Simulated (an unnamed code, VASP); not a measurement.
# Ni (Nickel): VASP beside the unnamed code, part 2 of 2

One calculation is typed for both programs; each brings its own data sets. How far apart do they land? The cell is taken from a series of runs on this material, whose earlier steps may have relaxed, scaled, displaced or heated it; both programs get it as it stands.

VASP 6.6.1 and the unnamed code.

So far: The structure; the unnamed code: elastic constants, LDA.

### 3. VASP: elastic constants, LDA

Level of this step: LDA, spin-polarised from a ferromagnetic start (one magnetic atom a cell); plane waves and PAW (Ni) (VASP).

The same cell, functional (in two slightly different forms), mesh and smearing now go to VASP, with its own data sets.

Lines of VASP's logs that name or quote its potential files are left out.

Contents of INCAR:

```
SYSTEM = Ni
PREC = Accurate
ENCUT = 600
EDIFF = 1E-08
NELM = 200
ISMEAR = 0
SIGMA = 0.1
LREAL = .FALSE.
ALGO = Normal
GGA = CA
NBANDS = 12
ISPIN = 2
MAGMOM = 0.7
LASPH = .TRUE.
LMAXMIX = 4
LORBIT = 11
LWAVE = .FALSE.
LCHARG = .FALSE.
ISIF = 3
IBRION = 6
NFREE = 2
POTIM = 0.015
NSW = 1
GGA_COMPAT = .FALSE.
```

Contents of POSCAR:

```
Ni
1.0
    0.0000000000      1.7505654716      1.7505654716
    1.7505654716      0.0000000000      1.7505654716
    1.7505654716      1.7505654716      0.0000000000
Ni
1
Direct
    0.0000000000      0.0000000000      0.0000000000
```

Contents of KPOINTS:

```
Automatic mesh
0
Gamma
10 10 10
0 0 0
```

Potentials, in the order of the species: Ni (LDA family, release 64).

Started as:

```sh
> mpirun -np 1 vasp_std
```

Some long numbers in the logs are rounded to 6 decimals here.

What it wrote:

```text
[banner, memory and clock lines left out]
running    1 mpi-ranks, on    1 nodes
 distrk:  each k-point on    1 cores,    1 groups
 distr:  one band on    1 cores,    1 groups

 POSCAR found type information on POSCAR Ni
 POSCAR found :  1 types and       1 ions
 LDA part: xc-table for (Slater(with rela. corr.)+CA(PZ))
 , standard interpolation
 POSCAR, INCAR and KPOINTS ok, starting setup
 FFT: planning ... GRIDC
 FFT: planning ... GRID_SOFT
 FFT: planning ... GRID
 WAVECAR not read
 entering main loop
       N       E                     dE             d eps       ncg     rms          rms(c)
DAV:   1     0.327874045005E+02    0.32787E+02   -0.50861E+03  2344   0.122E+03
DAV:   2    -0.625804223091E+01   -0.39045E+02   -0.36309E+02  2372   0.184E+02
DAV:   3    -0.766225874083E+01   -0.14042E+01   -0.13884E+01  2628   0.373E+01
DAV:   4    -0.767379853499E+01   -0.11540E-01   -0.11537E-01  2588   0.311E+00
DAV:   5    -0.767401941350E+01   -0.22088E-03   -0.22088E-03  2656   0.397E-01    0.104E+01
DAV:   6    -0.692815806223E+01    0.74586E+00   -0.15601E+01  2876   0.533E+01    0.616E+00
DAV:   7    -0.656878184154E+01    0.35938E+00   -0.26150E+00  2792   0.207E+01    0.193E+00
DAV:   8    -0.655110872615E+01    0.17673E-01   -0.17392E-02  3184   0.110E+00    0.964E-01
DAV:   9    -0.654794806885E+01    0.31607E-02   -0.20516E-03  3464   0.344E-01    0.266E-01
DAV:  10    -0.654733131390E+01    0.61675E-03   -0.42926E-04  3380   0.138E-01    0.678E-02
DAV:  11    -0.654725823897E+01    0.73075E-04   -0.94914E-05  2984   0.962E-02    0.331E-02
DAV:  12    -0.654726022819E+01   -0.19892E-05   -0.26080E-06  2852   0.184E-02    0.157E-02
DAV:  13    -0.654726098358E+01   -0.75539E-06   -0.11247E-06  2904   0.107E-02    0.472E-03
DAV:  14    -0.654726086481E+01    0.11878E-06   -0.49495E-08  2520   0.247E-03    0.116E-03
DAV:  15    -0.654726085765E+01    0.71600E-08   -0.16267E-08  1412   0.147E-03
   1 F= -.65472609E+01 E0= -.65424185E+01  d E =-.968476E-02  mag=     0.6730
[... from here on, the cycles between the ionic steps are left out ...]
   2 F= -.65312667E+01 E0= -.65263577E+01  d E =-.981786E-02  mag=     0.6793
   3 F= -.65595011E+01 E0= -.65547577E+01  d E =-.948683E-02  mag=     0.6693
   8 F= -.65463205E+01 E0= -.65414882E+01  d E =-.966464E-02  mag=     0.6726
   9 F= -.65463205E+01 E0= -.65414882E+01  d E =-.966467E-02  mag=     0.6726
  10 F= -.65463205E+01 E0= -.65414882E+01  d E =-.966461E-02  mag=     0.6726
  11 F= -.65463206E+01 E0= -.65414882E+01  d E =-.966467E-02  mag=     0.6726
  12 F= -.65463205E+01 E0= -.65414882E+01  d E =-.966461E-02  mag=     0.6726
  13 F= -.65463206E+01 E0= -.65414882E+01  d E =-.966467E-02  mag=     0.6726
  14 F= -.65472582E+01 E0= -.65424158E+01  d E =-.968494E-02  mag=     0.6730
 Finite differences progress:
  Degree of freedom:   7/  7
  Displacement:        1/  2
  Total:              13/ 14
 bond charge predicted
       N       E                     dE             d eps       ncg     rms          rms(c)
DAV:   1    -0.654484027225E+01    0.24180E-02   -0.34530E+00  2580   0.132E+01    0.454E-01
DAV:   2    -0.654758574495E+01   -0.27455E-02   -0.27461E-02  2276   0.184E+00    0.242E-01
DAV:   3    -0.654753721184E+01    0.48533E-04   -0.46439E-04  2860   0.195E-01    0.106E-01
DAV:   4    -0.654724986242E+01    0.28735E-03   -0.45841E-04  2416   0.144E-01    0.206E-02
DAV:   5    -0.654725814675E+01   -0.82843E-05   -0.97645E-06  2580   0.240E-02    0.298E-03
DAV:   6    -0.654725808152E+01    0.65224E-07   -0.13963E-07  2852   0.331E-03    0.155E-03
DAV:   7    -0.654725818876E+01   -0.10723E-06   -0.13941E-08  2688   0.883E-04    0.642E-04
DAV:   8    -0.654725823483E+01   -0.46074E-07   -0.54269E-09  1648   0.478E-04    0.990E-05
DAV:   9    -0.654725823633E+01   -0.14943E-08   -0.13117E-10  1360   0.117E-04
  15 F= -.65472582E+01 E0= -.65424158E+01  d E =-.968493E-02  mag=     0.6730
 Finite differences progress:
  Degree of freedom:   7/  7
  Displacement:        2/  2
  Total:              14/ 14
```

OUTCAR, selected parts (step 3):

```text
ion  position               nearest neighbor table
   1  0.000  0.000  0.000-

  LATTYP: Found a face centered cubic cell.
 ALAT       =     3.5011309432

 Subroutine GETGRP returns: Found 48 space group operations
 (whereof 48 operations were pure point group operations)

The static configuration has the point symmetry O_h .

 Found     47 irreducible k-points:

   k-points           NKPTS =     47   k-points in BZ     NKDIM =     47   number of bands    NBANDS=     12

   dimension x,y,z NGX =    20 NGY =   20 NGZ =   20
   dimension x,y,z NGXF=    40 NGYF=   40 NGZF=   40

   ENCUT  =  600.0 eV  44.10 Ry    6.64 a.u.   4.94  4.94  4.94*2*pi/ulx,y,z

   NELECT =      10.0000    total number of electrons

 k-points in reciprocal lattice and weights: Automatic mesh
   0.00000000  0.00000000  0.00000000       0.001
   0.10000000  0.00000000  0.00000000       0.008
   0.20000000  0.00000000  0.00000000       0.008
   0.30000000  0.00000000  0.00000000       0.008
   0.40000000  0.00000000  0.00000000       0.008
   0.50000000  0.00000000  0.00000000       0.004
   0.10000000  0.10000000  0.00000000       0.006
   0.20000000  0.10000000  0.00000000       0.024
   0.30000000  0.10000000  0.00000000       0.024
[...]
-0.30000000  0.40000000  0.20000000       0.024
  -0.30000000  0.50000000  0.20000000       0.012

 average (electrostatic) potential at core
       1 -81.8816

 E-fermi :   9.2343

 spin component 1
 k-point     1 :       0.0000    0.0000    0.0000
  band No.  band energies     occupation
    ...
      2       6.7983      1.00000
      3       6.7983      1.00000
      4       6.7983      1.00000
      5       7.9793      1.00000
      6       7.9794      1.00000
      7      33.1224      0.00000
      8      36.9816      0.00000
      9      36.9816      0.00000
     10      36.9816      0.00000
     11      39.9800      0.00000
    ...

 k-point     2 :       0.1000    0.0000    0.0000
  band No.  band energies     occupation
    ...
      2       6.6996      1.00000
      3       6.8824      1.00000
      4       6.8824      1.00000
      5       7.9467      1.00000
      6       7.9467      1.00000
      7      31.3716      0.00000
      8      34.4090      0.00000
      9      36.2311      0.00000
     10      36.2311      0.00000
     11      41.1295      0.00000
    ...

 k-point     3 :       0.2000    0.0000    0.0000
  band No.  band energies     occupation
    ...
      2       6.5050      1.00000
      3       7.0187      1.00000
      4       7.0187      1.00000
      5       7.9594      1.00000
      6       7.9594      1.00000
      7      26.3464      0.00000
      8      33.6743      0.00000
      9      35.2192      0.00000
     10      35.2192      0.00000
     11      41.2359      0.00000
    ...

 k-point     4 :       0.3000    0.0000    0.0000
  band No.  band energies     occupation
    ...
      2       6.5832      1.00000
      3       6.9830      1.00000
      4       6.9830      1.00000
      5       8.2096      1.00000
      6       8.2096      1.00000
      7      21.3837      0.00000
      8      32.7798      0.00000
      9      34.5153      0.00000
     10      34.5153      0.00000
     11      39.3439      0.00000
    ...

 k-point     5 :       0.4000    0.0000    0.0000
  band No.  band energies     occupation
    ...
      2       6.8579      1.00000
      3       6.8579      1.00000
      4       7.7078      1.00000
      5       8.5353      1.00000
      6       8.5353      1.00000
      7      17.1573      0.00000
      8      31.9573      0.00000
      9      34.1320      0.00000
     10      34.1320      0.00000
     11      37.6355      0.00000
    ...

 k-point     6 :       0.5000    0.0000    0.0000
  band No.  band energies     occupation
    ...
      2       6.8004      1.00000
      3       6.8004      1.00000
      4       8.6763      1.00000
      5       8.6763      1.00000
      6       8.9395      0.99998
      7      15.0127      0.00000
      8      31.6393      0.00000
      9      34.0157      0.00000
     10      34.0157      0.00000
     11      37.0182      0.00000
    ...

  Total       -0.9455632     -0.9455632     -0.9455632     -0.0000000      0.0000000      0.0000000
  in kB     -141.2004457   -141.2004457   -141.2004457     -0.0000000      0.0000000      0.0000000
  external PRESSURE =    -141.2004457 kB  Pullay stress =       0.0000000 kB

  energy-cutoff  :      600.00
  volume of cell :       10.73
      direct lattice vectors                 reciprocal lattice vectors
     0.000000000  1.750565472  1.750565472    -0.285621994  0.285621994  0.285621994
     1.750565472  0.000000000  1.750565472     0.285621994 -0.285621994  0.285621994
     1.750565472  1.750565472  0.000000000     0.285621994  0.285621994 -0.285621994

 POSITION                                       TOTAL-FORCE (eV/Angst)
 -----------------------------------------------------------------------------------
     -0.01500      0.00000      0.00000         0.000000      0.000000      0.000000
 -----------------------------------------------------------------------------------
    total drift:                                0.000037      0.000000      0.000000

  FREE ENERGIE OF THE ION-ELECTRON SYSTEM (eV)
  ---------------------------------------------------
  free  energy   TOTEN  =        -6.5472582363 eV

  energy  without entropy=       -6.5375733070  energy(sigma->0) =       -6.54241577

  SYMMETRIZED ELASTIC MODULI (kBar)
 Direction    XX          YY          ZZ          XY          YZ          ZX
 --------------------------------------------------------------------------------
 XX        2637.6697   1581.0893   1581.0893      0.0000     -0.0000      0.0000
 YY        1581.0893   2637.6697   1581.0893     -0.0000     -0.0000     -0.0000
 ZZ        1581.0893   1581.0893   2637.6697     -0.0000     -0.0000     -0.0000
 XY           0.0000     -0.0000     -0.0000   1254.7329      0.0000      0.0000
 YZ          -0.0000     -0.0000     -0.0000      0.0000   1254.7329     -0.0000
 ZX           0.0000     -0.0000     -0.0000      0.0000     -0.0000   1254.7329
 --------------------------------------------------------------------------------

 Eigenvectors and eigenvalues of the dynamical matrix
 ----------------------------------------------------

   1 f  =    0.000000 THz     0.000000 2PiTHz    0.000000 cm-1     0.000000 meV
             X         Y         Z           dx          dy          dz
      0.000000  0.000000  0.000000     0.707107   -0.707107    0.000000

   2 f  =    0.000000 THz     0.000000 2PiTHz    0.000000 cm-1     0.000000 meV
             X         Y         Z           dx          dy          dz
      0.000000  0.000000  0.000000    -0.707107   -0.707107    0.000000

   3 f  =    0.000000 THz     0.000000 2PiTHz    0.000000 cm-1     0.000000 meV
             X         Y         Z           dx          dy          dz
      0.000000  0.000000  0.000000     0.000000    0.000000    1.000000

 ELASTIC MODULI CONTR FROM IONIC RELAXATION (kBar)
 Direction    XX          YY          ZZ          XY          YZ          ZX
 --------------------------------------------------------------------------------
 XX           0.0000      0.0000      0.0000      0.0000      0.0000      0.0000
 YY           0.0000      0.0000      0.0000      0.0000      0.0000      0.0000
 ZZ           0.0000      0.0000      0.0000      0.0000      0.0000      0.0000
 XY           0.0000      0.0000      0.0000      0.0000      0.0000      0.0000
 YZ           0.0000      0.0000      0.0000      0.0000      0.0000      0.0000
 ZX           0.0000      0.0000      0.0000      0.0000      0.0000      0.0000
 --------------------------------------------------------------------------------

 TOTAL ELASTIC MODULI (kBar)
 Direction    XX          YY          ZZ          XY          YZ          ZX
 --------------------------------------------------------------------------------
 XX        2637.6697   1581.0893   1581.0893      0.0000     -0.0000      0.0000
 YY        1581.0893   2637.6697   1581.0893     -0.0000     -0.0000     -0.0000
 ZZ        1581.0893   1581.0893   2637.6697     -0.0000     -0.0000     -0.0000
 XY           0.0000     -0.0000     -0.0000   1254.7329      0.0000      0.0000
 YZ          -0.0000     -0.0000     -0.0000      0.0000   1254.7329     -0.0000
 ZX           0.0000     -0.0000     -0.0000      0.0000     -0.0000   1254.7329
 --------------------------------------------------------------------------------

 total charge
# of ion       s       p       d       tot
------------------------------------------
    1        0.506   0.510   8.328   9.344

 magnetization (x)
# of ion       s       p       d       tot
------------------------------------------
    1       -0.003  -0.017   0.696   0.676

[... 6 further parts left out ...]
```

CONTCAR:

```
Ni
   1.00000000000000
     0.0000000000000000    1.7505654716000001    1.7505654716000001
     1.7505654716000001    0.0000000000000000    1.7505654716000001
     1.7505654716000001    1.7505654716000001    0.0000000000000000
  Ni
     1
Direct
     0.0042843299046365   -0.0042843299046365   -0.0042843299046365
```

The cell holds one magnetic atom, so no antiferromagnetic order fits into it.

Levels, forces or a CONTCAR printed for this step are those of its last displaced cell, not of the structure at rest.

### 4. Comparison

Known differences besides the potentials themselves: VASP starts from the moments at which the unnamed code ended; the two LDA forms differ slightly; the data sets hold 18 valence electrons in the unnamed code (on its PAW soft_1 files) and 10 in VASP; the cutoff is 260 eV in the unnamed code and 600 eV in VASP; VASP's log shows a relativistic correction to its local exchange, the unnamed code's none; VASP takes each elastic constant from one size of strain, the unnamed code from those that its log lists; the unnamed code's log warns that its cutoff lies below the recommended one. Total energies have different zeros and are not compared.

Compared:

| quantity | unnamed code | VASP | difference |
| --- | --- | --- | --- |
| C11 (GPa) | 525.8 | 263.8 | +99.36 % |
| C22 (GPa) | 525.8 | 263.8 | +99.36 % |
| C33 (GPa) | 525.8 | 263.8 | +99.36 % |
| C12 (GPa) | 290.6 | 158.1 | +83.82 % |
| C13 (GPa) | 290.6 | 158.1 | +83.82 % |
| C23 (GPa) | 290.6 | 158.1 | +83.82 % |
| C44 (GPa) | 162.8 | 125.5 | +29.74 % |
| C55 (GPa) | 162.8 | 125.5 | +29.74 % |
| C66 (GPa) | 162.8 | 125.5 | +29.74 % |

### 5. Outcome

| Quantity | Value |
| --- | --- |
| difference in C11 (elastic constants, LDA) | 99 % |

What this shows: The difference in C11 is 99 % (elastic constants, LDA), beyond the 5 % picked in this series as the mark of a large difference. The data sets hold unlike numbers of valence electrons (18 in the unnamed code and 10 in VASP), so part of the differences comes from the potentials. The unnamed code's own log doubts the convergence of its elastic constants, LDA run, which may account for the difference. How closely two codes agree says nothing of how well the functional describes the real material.

### Correction: elastic constants of a cell under stress

The cell of VASP's elastic run in step 3 isn't at equilibrium: it stands at a pressure of -14.1 GPa. IBRION = 6 differentiates the stress times the volume, which gives the slope of stress against strain only at zero stress. Otherwise the constants that change the volume, C11 to C33, come out too low in a compressed cell and too high in a stretched one, each by about the size of the stress along its axis, and VASP doesn't warn of it.

The slopes can be measured directly. The cell is stretched and compressed by 1 % along x, y and z, the atoms are relaxed in each of the six cells, and the stresses are differenced. Six more cells at 0.5 % test the step. Changes to INCAR:

```diff
-ISIF = 3
+ISIF = 2
-IBRION = 6
+IBRION = 2
-NFREE = 2
-POTIM = 0.015
-NSW = 1
+NSW = 40
+KPAR = 2
+EDIFFG = -0.002
```

KPAR shares the k points among the ranks. The first run was on 1 MPI rank of AMD EPYC 7R43 (Zen 3), shared host. The new runs used another build of VASP 6.6.1, on 2 MPI ranks of AMD EPYC (Zen 3) in a virtual machine, shared host. In GPa, with Cij and Cji averaged:

| constant | first run | from ±1 % | from ±0.5 % | unnamed code |
| --- | --- | --- | --- | --- |
| C11 | 263.8 | 249.1 | 248.6 | 525.8 |
| C12 | 158.1 | 144.3 | 144.4 | 290.6 |
| mean of the nine (Voigt bulk modulus) | 193.3 | 179.3 | 179.1 | 369.0 |

Halving the strain moves no constant by more than 0.6 GPa. On average the direct constants lie 14.1 GPa below the first ones, close to the 14.1 GPa expected from the pressure. The unnamed code's mean less VASP's goes from +175.7 to +189.8 GPa. The shear constants weren't repeated. Relaxing the cell to zero stress before an elastic run avoids the question.

[Lines on the potential files, build, host, timing and source positions are cut from VASP's logs without a mark.]

[Logs are printed without paths, hosts, clocks, repeated set-up lines and the standing remarks that a program may print on its own settings, such as how far it seeks lower states.]

[Hosts, paths, dates, database ids (printed as entryN), source tags and the programs' standing remarks are cut or masked in the printed files.]
